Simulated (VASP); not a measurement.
**MgH2: relaxation of cell and atoms with PBE**

MgH2:

```
Mg H
1.0
     3.34971    0.06669    0.00696
     0.06669    3.23264    0.02505
     0.01137    0.04091    5.35694
Mg H
2 4
Direct
  0.47459 0.50615 0.50645
  0.51281 0.50510 0.98437
  0.03736 0.51808 0.26447
  0.96380 0.48883 0.74009
  0.48994 0.97081 0.24511
  0.52150 0.01103 0.75950
```

* Program: VASP 6.6.1
* Task: relaxation of cell and atoms
* Functional: PBE
* Potentials or basis: VASP PAW PBE potentials, release 64 (Mg_sv, H)
* Cutoff: 600 eV
* k mesh: 6 × 6 × 4
* Occupations: gaussian, width 0.2 eV
* Spin: no spin polarisation
* Dipole correction: no
* Further INCAR settings: ALGO = Normal; EDIFF = 1e-07; IBRION = 2; EDIFFG = -0.025; NSW = 80; ISIF = 3

```yaml
Relaxed_volume: 10.57 Å³/atom
Relaxed_cell: a = 3.191 Å, b = 3.346 Å, c = 5.940 Å, α = 89.74°, β = 89.91°, γ = 89.78°
Space_group_after_relaxing_to_0.1_Å: Pmc2_1 (No. 26)
Energy_gained_by_relaxing: 186.4 meV/atom
Ionic_steps: 68
Pressure_after_relaxing: 0.0 GPa
Largest_force_after_relaxing: 0.024 eV/Å
Band_gap_on_the_k_mesh: 1.94 eV (least direct gap 3.21 eV)
```

Forces on the atoms (eV/Å):
```
Mg  -0.014  0.006 -0.019
Mg  -0.015  0.004 -0.004
H    0.018  0.004  0.013
H   -0.005 -0.011 -0.001
H    0.013 -0.001  0.010
H    0.004 -0.002  0.001
```

Stress tensor (GPa, compression positive):
```
-0.07  0.01  0.03
 0.01  0.05  0.03
 0.03  0.03  0.01
```

Step by step:
| step | energy change (eV) | largest force (eV/Å) | pressure (GPa) | volume (Å³) |
| --- | --- | --- | --- | --- |
| 1 | 0.0000 | 1.2382 | 0.52 | 57.98 |
| 3 | -0.1256 | 0.5198 | -0.41 | 58.38 |
| 5 | -0.2044 | 0.1206 | -0.35 | 57.90 |
| 7 | -0.2086 | 0.1320 | -0.02 | 57.46 |
| 9 | -0.2108 | 0.0724 | 0.20 | 57.22 |
| 11 | -0.2250 | 0.3023 | 0.07 | 57.47 |
| 13 | -0.2582 | 0.8781 | 0.51 | 58.55 |
| 15 | -0.2702 | 0.7563 | 0.25 | 58.24 |
| 17 | -0.2706 | 0.7607 | 0.24 | 58.25 |
| 19 | -0.2721 | 0.7794 | 0.27 | 58.30 |
| 21 | -0.2741 | 0.8500 | 0.38 | 58.51 |
| 23 | -0.2847 | 0.8632 | 0.36 | 58.58 |
| 25 | -0.3317 | 0.9142 | 0.30 | 58.87 |
| 27 | -0.4786 | 0.9919 | 0.50 | 60.01 |
| 29 | -0.5159 | 1.0637 | 0.94 | 60.77 |
| 31 | -0.8534 | 0.5603 | -0.01 | 62.94 |
| 33 | -0.8673 | 0.4748 | -0.10 | 63.41 |
| 35 | -0.9677 | 0.3922 | -0.34 | 63.01 |
| 37 | -0.9758 | 0.5177 | -0.28 | 62.87 |
| 39 | -1.0314 | 0.2709 | 0.22 | 62.19 |
| 41 | -1.0484 | 0.1894 | -0.10 | 62.47 |
| 43 | -1.0548 | 0.0886 | 0.17 | 62.43 |
| 45 | -1.0588 | 0.0987 | 0.18 | 62.82 |
| 47 | -1.0625 | 0.1101 | -0.51 | 63.74 |
| 49 | -1.0697 | 0.0874 | -0.36 | 63.72 |
| 51 | -1.0799 | 0.1192 | -0.12 | 63.56 |
| 53 | -1.0787 | 0.2633 | 0.39 | 62.53 |
| 55 | -1.0941 | 0.1109 | 0.06 | 63.16 |
| 57 | -1.0986 | 0.0953 | -0.06 | 63.16 |
| 59 | -1.1038 | 0.1126 | 0.08 | 62.97 |
| 61 | -1.1115 | 0.0790 | 0.01 | 63.02 |
| 63 | -1.1153 | 0.0676 | 0.01 | 63.07 |
| 65 | -1.1169 | 0.0498 | 0.07 | 63.12 |
| 67 | -1.1180 | 0.0413 | -0.01 | 63.36 |
| 68 | -1.1184 | 0.0240 | 0.00 | 63.43 |

Final structure:
```
Mg H
1.0
     3.19103    0.00350    0.02619
     0.00904    3.34613    0.01849
    -0.03960   -0.00555    5.94005
Mg H
2 4
Direct
  0.63720 0.49761 0.47233
  0.36606 0.50034 0.97228
  0.89237 0.49870 0.15587
  0.10707 0.50296 0.65705
  0.45756 0.99962 0.37140
  0.53974 0.00077 0.87107
```

Levels at points of the mesh, in eV from the valence-band top:
| k point | band 10 | band 11 | band 12 | band 13 | band 14 | band 15 |
| --- | --- | --- | --- | --- | --- | --- |
| (0.00, 0.00, 0.00) | -4.20 | -3.62 | 0.00 | 6.37 | 6.67 | 7.21 |
| (0.50, 0.00, 0.00) | -4.29 | -2.28 | -1.99 | 2.01 | 2.63 | 6.34 |
| (0.00, 0.50, 0.00) | -4.13 | -3.04 | -2.26 | 1.98 | 3.18 | 7.92 |
| (0.50, 0.50, 0.00) | -2.73 | -2.21 | -1.27 | 1.94 | 2.99 | 3.99 |
| (0.00, 0.00, 0.50) | -6.60 | -0.82 | -0.81 | 5.86 | 5.88 | 8.14 |
| (0.50, 0.00, 0.50) | -4.14 | -2.96 | -2.94 | 4.05 | 4.08 | 5.96 |
| (0.00, 0.50, 0.50) | -4.32 | -3.39 | -3.39 | 4.82 | 4.86 | 5.89 |
| (0.50, 0.50, 0.50) | -2.75 | -2.11 | -2.11 | 2.35 | 2.35 | 3.98 |

Run time: 47 min on 1 thread of Intel(R) Xeon(R) Platinum 8488C (Sapphire Rapids) (shared host), peak memory 0.25 GiB.

Caveat: the cutoff is under 1.25 times the usual one of these potentials, so pressure, stress and relaxed cells hold a basis-set (Pulay) error. A k mesh can miss the band edges.

Follow-up:

A setting needs another look in the VASP run above. ENCUT = 600 eV leaves little margin over the default cutoff (ENMAX) of the Mg_sv potential. An incomplete basis shows most in the stress, where it acts as a false pressure (Pulay stress), and so also in a relaxed cell. The usual choice for stresses is about 1.3 times the largest ENMAX.

The run was repeated with this line in the INCAR, all else as before:

```
ENCUT = 650
```

|  | first run | second run |
| --- | --- | --- |
| relaxed volume per atom (Å³) | 10.57 | 10.76 |
| relaxed length of the first cell vector (Å) | 3.191 | 3.165 |
| relaxed length of the second cell vector (Å) | 3.346 | 3.374 |
| relaxed length of the third cell vector (Å) | 5.940 | 6.043 |
| gap on the k mesh (eV) | 1.94 | 1.87 |

With the change the relaxed volume per atom grows by 0.19 Å³ (1.8 %) and the gap falls by 0.07 eV. As far as this setting goes, the second run's values are the better ones. But the second run ends far from its input cell, whose plane waves it kept, so it should be relaxed again from there. The other settings and the input cell are as before, and weren't tested.

Both runs used VASP 6.6.1, the later one in a build with local bug fixes that don't change this comparison. The second took 29 min on one core of an Intel Xeon 6975P-C, on a shared host.

Launch command:

```sh
cat potpaw_PBE.64/Mg_sv/POTCAR potpaw_PBE.64/H/POTCAR > POTCAR
mpirun -np 1 vasp_std > vasp.out
```
